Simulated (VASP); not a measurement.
# BiB5 (P6/mmm) in VASP: further runs, part 2 of 2

VASP 6.6.1.

**4. Single point, PBE (species swapped into the SrPd5 type (P6/mmm, No. 191))**

Input file INCAR:

```
SYSTEM = BiB5
PREC = Accurate ; ENCUT = 520
EDIFF = 1E-7 ; ISMEAR = 0
SIGMA = 0.1 ; LREAL = .FALSE.
LASPH = .TRUE. ; NELM = 100
ALGO = Normal ; ISIF = 2
LWAVE = .FALSE. ; LCHARG = .TRUE.
GGA = PE ; LELF = .TRUE.
LVHAR = .TRUE. ; NBANDS = 24
```

Input file KPOINTS:

```
regular mesh
0
G
  6 6 4
  0 0 0
```

Input file POSCAR:

```
BiB5
1.0
    4.7736160279      0.0000000029      0.0000000000
   -2.3868080165      4.1340727467      0.0000000000
    0.0000000000      0.0000000000      2.9901872518
B Bi
5 1
Direct
    0.6666666667      0.3333333333      0.0000000000
    0.5000000000      0.0000000000      0.5000000000
    0.5000000000      0.5000000000      0.5000000000
    0.0000000000      0.5000000000      0.5000000000
    0.3333333333      0.6666666667      0.0000000000
    0.0000000000      0.0000000000      0.0000000000
```

Potentials or basis: VASP PAW PBE potentials, release 64 (B, Bi_d).

The run is started by

```sh
cat potpaw_PBE.64/B/POTCAR potpaw_PBE.64/Bi_d/POTCAR > POTCAR
mpirun -np 1 vasp_std > vasp.out
```

OUTCAR:

```text
SYSTEM = BiB5
   PREC = Accurate
   ENCUT = 520
   EDIFF = 1E-7
   ISMEAR = 0
   LREAL = .FALSE.
   LASPH = .TRUE.
   NELM = 100
   ISIF = 2
   GGA = PE

 ion  position               nearest neighbor table
   1  0.667  0.333  0.000-   4 2.03   4 2.03   2 2.03   2 2.03   3 2.03   3 2.03   6 2.76   6 2.76
                             6 2.76
   2  0.500  0.000  0.500-   1 2.03   5 2.03   1 2.03   5 2.03   6 2.82   6 2.82   6 2.82   6 2.82

   3  0.500  0.500  0.500-   1 2.03   5 2.03   1 2.03   5 2.03   6 2.82   6 2.82   6 2.82   6 2.82

   4  0.000  0.500  0.500-   1 2.03   5 2.03   1 2.03   5 2.03   6 2.82   6 2.82   6 2.82   6 2.82

   5  0.333  0.667  0.000-   4 2.03   4 2.03   2 2.03   2 2.03   3 2.03   3 2.03   6 2.76   6 2.76
                             6 2.76
   6  0.000  0.000  0.000-   1 2.76   5 2.76   1 2.76   5 2.76   1 2.76   5 2.76   2 2.82   2 2.82
                             2 2.82   2 2.82   3 2.82   3 2.82   3 2.82   3 2.82   4 2.82   4 2.82

  LATTYP: Found a hexagonal cell.
 ALAT       =     4.7736160279
 C/A-ratio  =     0.6263987791

  Lattice vectors:

 A1 = (   4.7736160279,   0.0000000029,   0.0000000000)
 A2 = (  -2.3868080165,   4.1340727467,   0.0000000000)
 A3 = (   0.0000000000,   0.0000000000,   2.9901872518)

Analysis of symmetry for initial positions (statically):
=====================================================================
 Subroutine PRICEL returns:
 Original cell was already a primitive cell.

 Routine SETGRP: Setting up the symmetry group for a
 hexagonal supercell.

 Subroutine GETGRP returns: Found 24 space group operations
 (whereof 24 operations were pure point group operations)
 out of a pool of 24 trial point group operations.

The static configuration has the point symmetry D_6h.

Analysis of symmetry for dynamics (positions and initial velocities):
=====================================================================
 Subroutine PRICEL returns:
 Original cell was already a primitive cell.

 Routine SETGRP: Setting up the symmetry group for a
 hexagonal supercell.

 Subroutine GETGRP returns: Found 24 space group operations
 (whereof 24 operations were pure point group operations)
 out of a pool of 24 trial point group operations.

The dynamic configuration has the point symmetry D_6h.

 Subroutine INISYM returns: Found 24 space group operations
 (whereof 24 operations are pure point group operations),
 and found     1 'primitive' translations

----------------------------------------------------------------------------------------

                                     Primitive cell

  volume of cell :      59.0098

  direct lattice vectors                    reciprocal lattice vectors
     4.773616028  0.000000003  0.000000000     0.209484800  0.120946106  0.000000000
    -2.386808016  4.134072747  0.000000000    -0.000000000  0.241892212  0.000000000
     0.000000000  0.000000000  2.990187252     0.000000000  0.000000000  0.334427217

  length of vectors
     4.773616028  4.773616028  2.990187252     0.241892212  0.241892212  0.334427217

  position of ions in fractional coordinates (direct lattice)
     0.666666667  0.333333333  0.000000000
     0.500000000  0.000000000  0.500000000
     0.500000000  0.500000000  0.500000000
     0.000000000  0.500000000  0.500000000
     0.333333333  0.666666667  0.000000000
[... 42 lines left out ...]
  0.500000 -0.000000  0.000000      3.000000
  0.166667  0.166667  0.000000      6.000000
  0.333333  0.166667  0.000000     12.000000
[... 13 lines left out ...]
  0.333333  0.166667  0.500000     12.000000
  0.333333  0.333333  0.500000      2.000000
   k-points           NKPTS =     21   k-points in BZ     NKDIM =     21   number of bands    NBANDS=     24
   number of dos      NEDOS =    301   number of ions     NIONS =      6
   total plane-waves  NPLWV =  31104
   dimension x,y,z NGX =    36 NGY =   36 NGZ =   24
   dimension x,y,z NGXF=    72 NGYF=   72 NGZF=   48
   ions per type =               5   1
   NGX,Y,Z   is equivalent  to a cutoff of  12.54, 12.54, 13.34 a.u.
   NGXF,Y,Z  is equivalent  to a cutoff of  25.07, 25.07, 26.69 a.u.
 SYSTEM =  BiB5
   PREC   = accura    normal or accurate (medium, high low for compatibility)
   ISTART =      0    job   : 0-new  1-cont  2-samecut
   ICHARG =      2    charge: 1-file 2-atom 10-const
   ISPIN  =      1    spin polarized calculation?
   LNONCOLLINEAR =      F non collinear calculations
   LSORBIT =      F    spin-orbit coupling
   LASPH  =      T    aspherical Exc in radial PAW
   ENCUT  =  520.0 eV  38.22 Ry    6.18 a.u.   8.88  8.88  5.56*2*pi/ulx,y,z
   NELM   =    100;   NELMIN=  2; NELMDL= -5     # of ELM steps
   EDIFF  = 0.1E-06   stopping-criterion for ELM
   LREAL  =      F    real-space projection
   EDIFFG = 0.1E-05   stopping-criterion for IOM
   NSW    =      0    number of steps for IOM
   IBRION =     -1    ionic relax: 0-MD 1-quasi-New 2-CG
   NFREE  =      0    steps in history (QN), initial steepest desc. (CG)
   ISIF   =      2    stress and relaxation
   ISYM   =      2    0-nonsym 1-usesym 2-fastsym
   POTIM  = 0.5000    time-step for ionic-motion
   TEBEG  =    0.0;   TEEND  =   0.0 temperature during run
   PSTRESS=    0.0 pullay stress
   NELECT =      30.0000    total number of electrons
   NUPDOWN=      -1.0000    fix difference up-down
   EMIN   =  10.00;   EMAX   =-10.00  energy-range for DOS
   EFERMI =   0.00;   METHOD = LEGACY
   ISMEAR =     0;   SIGMA  =   0.10  broadening in eV -4-tet -1-fermi 0-gaus
   EFERMI_NEDOS =   21; number of points for ismear=-14 and -15
   IALGO  =     38    algorithm
   IMIX   =      4    mixing-type and parameters
     AMIX     =   0.40;   BMIX     =  1.00
     AMIX_MAG =   1.60;   BMIX_MAG =  1.00
  volume/ion in A,a.u.               =       9.83        66.37
  Fermi-wavevector in a.u.,A,eV,Ry     =   1.306594  2.469104 23.227694  1.707187
  Thomas-Fermi vector in A             =   2.437385
   LORBIT       =      0    0 simple, 1 ext, 2 COOP (PROOUT), +10 PAW based schemes
   GGA     = PE    functional components
   LHFCALC =     F    Hartree Fock is set to
   AEXX    =    0.0000 exact exchange contribution
   IVDW    =     0    specifies the selected vdW correction
   LEPSILON=     F    determine dielectric tensor
   LRPA    =     F    only Hartree local field effects (RPA)
 non-spin polarized calculation
 Gauss-broadening in eV      SIGMA  =   0.10
  energy-cutoff  :      520.00
  volume of cell :       59.01
 maximum number of plane-waves:      1603
 NGX is ok and might be reduce to    36
   NGX = 17   NGY = 17   NGZ = 11

 number of electron      29.9999993 magnetization

 Free energy of the ion-electron system (eV)
  ---------------------------------------------------
  entropy T*S    EENTRO =        -0.00988474
  ext. energy  EPLUGINS =         0.00000000
  ---------------------------------------------------
  free energy    TOTEN  =       -28.24496087 eV

  energy without entropy =      -28.23507613  energy(sigma->0) =      -28.24001850

 E-fermi :   9.3205     XC(G=0): -12.0810

 val. band max:        9.2717864956   @ k =   0.0000   0.0000   0.2500
 cond. band min:       9.3593833697   @ k =   0.1667  -0.0000   0.2500
 fundamental gap:      0.0875968741
 Fermi energy:         9.3205418005

 k-point     1 :       0.0000    0.0000    0.0000
  band No.  band energies     occupation
      1     -14.6013      2.00000
      2     -14.2548      2.00000
      3     -14.2548      2.00000
      4     -14.1090      2.00000
      5     -14.1090      2.00000
      6      -6.8349      2.00000
[... 556 lines left out ...]
     23      14.4552      0.00000
     24      14.4552      0.00000

------------------------ aborting loop because EDIFF is reached ----------------------------------------

  FORCE on cell =-STRESS in cart. coord.  units (eV):
  Direction    XX          YY          ZZ          XY          YZ          ZX
  --------------------------------------------------------------------------------------
  -------------------------------------------------------------------------------------
  Total       -0.0313294     -0.0313294     -0.0441610      0.0000000     -0.0000000      0.0000000
  in kB       -0.8506251     -0.8506251     -1.1990184      0.0000000     -0.0000000      0.0000000
  external PRESSURE =      -0.9667562 kB  Pullay stress =       0.0000000 kB

 VOLUME and BASIS-vectors are now :
 -----------------------------------------------------------------------------
  energy-cutoff  :      520.00
  volume of cell :       59.01
      direct lattice vectors                 reciprocal lattice vectors
     4.773616028  0.000000003  0.000000000     0.209484800  0.120946106  0.000000000
    -2.386808016  4.134072747  0.000000000    -0.000000000  0.241892212  0.000000000
     0.000000000  0.000000000  2.990187252     0.000000000  0.000000000  0.334427217

 POSITION                                       TOTAL-FORCE (eV/Angst)
 -----------------------------------------------------------------------------------
      2.38681      1.37802      0.00000         0.000000     -0.000000      0.000000
      2.38681      0.00000      1.49509         0.000000      0.000000      0.000000
      1.19340      2.06704      1.49509         0.000000      0.000000      0.000000
     -1.19340      2.06704      1.49509         0.000000      0.000000      0.000000
     -0.00000      2.75605      0.00000        -0.000000      0.000000      0.000000
      0.00000      0.00000      0.00000         0.000000      0.000000      0.000000
 -----------------------------------------------------------------------------------
    total drift:                               -0.000000     -0.000000     -0.000000

  FREE ENERGIE OF THE ION-ELECTRON SYSTEM (eV)
  ---------------------------------------------------
  free  energy   TOTEN  =       -28.2449608727 eV

  energy  without entropy=      -28.2350761306  energy(sigma->0) =      -28.24001850
```

Run time: 28 s. Hardware: 1 thread of Intel Xeon Platinum 8488C (Sapphire Rapids), shared host; peak memory 0.18 GiB.

Results:

```
Free energy            : -28.2450 eV
Pressure               : -0.1 GPa
Band gap on the k mesh : none (metal or under the smearing width)
```

Levels at points of the mesh, in eV from the Fermi level:
```
           k point  band 13  band 14  band 15  band 16  band 17  band 18
(0.00, 0.00, 0.00)    -3.41     2.61     2.75     3.29     3.29     3.66
(0.50, 0.00, 0.00)    -1.61    -1.04    -0.98     1.97     2.25     3.26
(0.00, 0.00, 0.50)    -3.25    -3.02    -3.02    -2.49    -2.49    -2.47
(0.50, 0.00, 0.50)    -4.28     0.39     1.03     1.09     1.49     1.57
```

Caveat: the k mesh is coarse (spacing up to 0.53 Å⁻¹), so the values aren't converged; spin-orbit coupling is left out, which moves the levels of the heavy elements.

**5. Relaxation of cell and atoms, PBE (species swapped into the SrPd5 type (P6/mmm, No. 191))**

Input file INCAR:

```
SYSTEM = BiB5
  PREC = Accurate
  ENCUT = 600
  EDIFF = 1E-6
  ISMEAR = 0
  SIGMA = 0.1
  LREAL = .FALSE.
  LASPH = .TRUE.
  NELM = 80
  ALGO = Fast
  ISIF = 3
  LWAVE = .FALSE.
  LCHARG = .FALSE.
  GGA = PE
  IBRION = 2
  NSW = 90
  EDIFFG = -0.04
```

Input file KPOINTS:

```
Automatic mesh
0
G
  6 6 4
  0 0 0
```

Input file POSCAR:

```
BiB5
1.0
    4.7392490500      0.0000000000      0.0000000000
   -2.3696245300      4.1043100700      0.0000000000
    0.0000000000      0.0000000000      3.8275725600
B Bi
5 1
Direct
    0.6666666700      0.3333333300      0.0000000000
    0.5000000000      0.0000000000      0.5000000000
    0.5000000000      0.5000000000      0.5000000000
    0.0000000000      0.5000000000      0.5000000000
    0.3333333300      0.6666666700      0.0000000000
    0.0000000000      0.0000000000      0.0000000000
```

The run is started by

```sh
cat potpaw_PBE.64/B/POTCAR potpaw_PBE.64/Bi_d/POTCAR > POTCAR
mpirun -np 1 vasp_std > vasp.out
```

Wall time 4.2 min (1 thread of Intel Xeon Platinum 8488C (Sapphire Rapids), shared host); peak memory 0.24 GiB.

Results (log left out):

* Free energy: -28.2508 eV
* Relaxed volume: 9.82 Å³/atom
* Relaxed cell: a = 4.771 Å, b = 4.771 Å, c = 2.989 Å, α = 90.00°, β = 90.00°, γ = 120.00°
* Space group after relaxing (to 0.05 Å): P6/mmm (No. 191)
* Energy gained by relaxing: 499.6 meV/atom
* Ionic steps: 10
* Pressure after relaxing: 0.1 GPa

Stress tensor (GPa, compression positive):
```
0.21 0.00 0.00
0.00 0.21 0.00
0.00 0.00 0.01
```

The path:
| step | energy change (eV) | largest force (eV/Å) | pressure (GPa) | volume (Å³) |
| --- | --- | --- | --- | --- |
| 1 | 0.0000 | 0.0000 | -18.64 | 74.45 |
| 2 | -1.7568 | 0.0000 | -0.92 | 59.80 |
| 3 | -1.9387 | 0.0000 | 9.91 | 55.78 |
| 4 | -2.4974 | 0.0000 | 23.98 | 52.87 |
| 5 | -2.7167 | 0.0000 | 18.06 | 53.74 |
| 6 | -2.9661 | 0.0000 | -2.53 | 60.18 |
| 7 | -2.9858 | 0.0000 | 1.14 | 58.68 |
| 8 | -2.9857 | 0.0000 | 1.42 | 58.58 |
| 9 | -2.9967 | 0.0000 | -0.09 | 59.01 |
| 10 | -2.9976 | 0.0000 | 0.15 | 58.92 |

Final structure:
```xyz
6
Lattice="4.7706 0.0000 0.0000 -2.3853 4.1315 0.0000 0.0000 0.0000 2.9895" Properties=species:S:1:pos:R:3 pbc="T T T"
B     2.3853    1.3772    0.0000
B     2.3853    0.0000    1.4947
B     1.1927    2.0657    1.4947
B    -1.1927    2.0657    1.4947
B     0.0000    2.7543    0.0000
Bi    0.0000    0.0000    0.0000
```

Levels at points of the mesh, in eV from the Fermi level:
```csv
k point,band 12,band 13,band 14,band 15,band 16,band 17,band 18,band 19
"(0.00, 0.00, 0.00)",-6.96,-3.42,2.61,2.75,3.29,3.29,3.67,3.67
"(0.50, 0.00, 0.00)",-2.07,-1.61,-1.04,-0.99,1.98,2.26,3.25,3.66
"(0.00, 0.00, 0.50)",-3.58,-3.25,-3.02,-3.02,-2.49,-2.49,-2.47,-2.47
"(0.50, 0.00, 0.50)",-6.26,-4.28,0.40,1.03,1.09,1.50,1.57,2.61
```

Caveat: the k mesh is coarse (spacing up to 0.41 Å⁻¹), so the values aren't converged; the volume moved by over 15 % at a fixed basis, so the end points are rough; the bands computed are all filled at some k points, so no gap is given; spin-orbit coupling is left out, which moves the levels of the heavy elements.

**6. Single point, PBE (species swapped into the SrPd5 type (P6/mmm, No. 191))**

Input file INCAR:

```
  ALGO = Fast
  EDIFF = 1E-6
  ENCUT = 520
  GGA = PE
  ISIF = 2
  ISMEAR = 0
  LASPH = T
  LCHARG = T
  LELF = T
  LREAL = F
  LVHAR = T
  LWAVE = F
  NBANDS = 24
  NELM = 80
  PREC = Accurate
  SIGMA = 0.1
```

Input file KPOINTS:

```
k-points
0
Gamma
  6 6 6
```

Input file POSCAR:

```
BiB5
1.0
    4.7951835048      0.0000000000      0.0000000000
   -2.3975917524      4.1527507309      0.0000000000
    0.0000000000      0.0000000000      2.9780236788
B Bi
5 1
Direct
    0.6666666667      0.3333333333      0.0000000000
    0.5000000000      0.0000000000      0.5000000000
    0.5000000000      0.5000000000      0.5000000000
    0.0000000000      0.5000000000      0.5000000000
    0.3333333333      0.6666666667      0.0000000000
    0.0000000000      0.0000000000      0.0000000000
```

Potentials or basis: VASP PAW PBE potentials, release 64 (B, Bi_d).

The run is started by

```sh
cat potpaw_PBE.64/B/POTCAR potpaw_PBE.64/Bi_d/POTCAR > POTCAR
mpirun -np 1 vasp_std > vasp.out
```

Run time: 29 s. Hardware: 1 thread of Intel Xeon Platinum 8488C (Sapphire Rapids), shared host; peak memory 0.18 GiB.

The run converged. Its results:

```
Free energy            : -28.3280 eV
Pressure               : 0.1 GPa
Band gap on the k mesh : none (metal or under the smearing width)
```

Stress tensor (GPa, compression positive):
```
0.05 0.00 0.00
0.00 0.05 0.00
0.00 0.00 0.16
```

Levels at points of the mesh, in eV from the Fermi level:
```tsv
k point	band 11	band 12	band 13	band 14	band 15	band 16	band 17	band 18	band 19	band 20
(0.00, 0.00, 0.00)	-7.02	-7.02	-3.35	2.61	2.86	3.26	3.26	3.47	3.47	5.08
(0.50, 0.00, 0.00)	-2.49	-2.03	-1.74	-1.19	-0.95	1.87	2.08	3.23	3.75	4.82
(0.00, 0.00, 0.50)	-4.91	-3.65	-3.32	-3.11	-3.11	-2.51	-2.51	-2.51	-2.51	6.15
(0.50, 0.00, 0.50)	-6.33	-6.29	-4.33	0.28	0.90	1.01	1.38	1.47	2.48	2.51
```

Caveat: spin-orbit coupling is left out, which moves the levels of the heavy elements.

**7. Overview**

```tsv
task	cell	k mesh	cutoff (eV)	mesh quality	gap on the mesh (eV)	pressure (GPa)	relaxed volume (Å³/atom)
single point	species swapped into the SrPd5 type (P6/mmm, No. 191)	9 × 9 × 12	520	not flagged	none	0.0	-
relaxation of cell and atoms	relaxed from: species swapped into the SrPd5 type (P6/mmm, No. 191)	9 × 9 × 12	600	not flagged	-	-0.1	9.87
single point	species swapped into the SrPd5 type (P6/mmm, No. 191)	6 × 6 × 4	520	coarse	none	-0.1	-
relaxation of cell and atoms	relaxed from: species swapped into the SrPd5 type (P6/mmm, No. 191)	6 × 6 × 4	600	coarse	-	0.1	9.82
single point	species swapped into the SrPd5 type (P6/mmm, No. 191)	6 × 6 × 6	520	not flagged	none	0.1	-
```

Alike in all rows: level PBE; potentials or basis VASP PAW PBE potentials, release 64 (B, Bi_d); no spin polarisation; smearing gaussian 0.1 eV.

Caveats: some runs use coarse meshes; spin-orbit coupling is left out, which moves the levels of the heavy elements; the bands computed are all filled at some k points, so no gap is given (some runs); the volume moved by over 15 % at a fixed basis, so the end points are rough (some runs).

Total energies depend on the potentials used, so only differences within one code and one set of settings carry meaning.

The «fundamental gap» in VASP's log is the distance between the sampled levels on either side of the Fermi energy, which even a metal has on a finite mesh.

A second look at the settings:

The output of one of the VASP runs behind these results (BiB5, PBE, 6×6×4 mesh) holds a warning:

```
Your highest band is occupied at some k-points! Unless you are
performing a calculation for an insulator or semiconductor, without
unoccupied bands, you have included TOO FEW BANDS!! Please increase
the parameter NBANDS in file INCAR to ensure that the highest band
is unoccupied at all k-points. It is always recommended to include
a few unoccupied bands to accelerate the convergence of
molecular-dynamics runs (even for insulators or semiconductors),
since the presence of unoccupied bands improves wavefunction
prediction and helps to suppress 'band-crossings'.
```

With 19 bands the highest one wasn't always empty. A run without an empty band can't tell whether further states should be occupied, and if they should, its results are off.

The run was repeated with this line in the INCAR, all else as before:

```
NBANDS = 27
```

The warning no longer appears.

|  | first run | second run |
| --- | --- | --- |
| energy per atom, σ → 0 (eV) | -4.7076 | -4.7076 |
| relaxed volume per atom (Å³) | 9.82 | 9.84 |
| relaxed length of the first cell vector (Å) | 4.771 | 4.774 |
| relaxed length of the third cell vector (Å) | 2.989 | 2.990 |

Here the values hardly move, which could only be known by checking.

Both runs used VASP 6.6.1, the later one in a build with local bug fixes. The second took 294 s on one core of an Intel Xeon Platinum 8259CL, on a shared host.
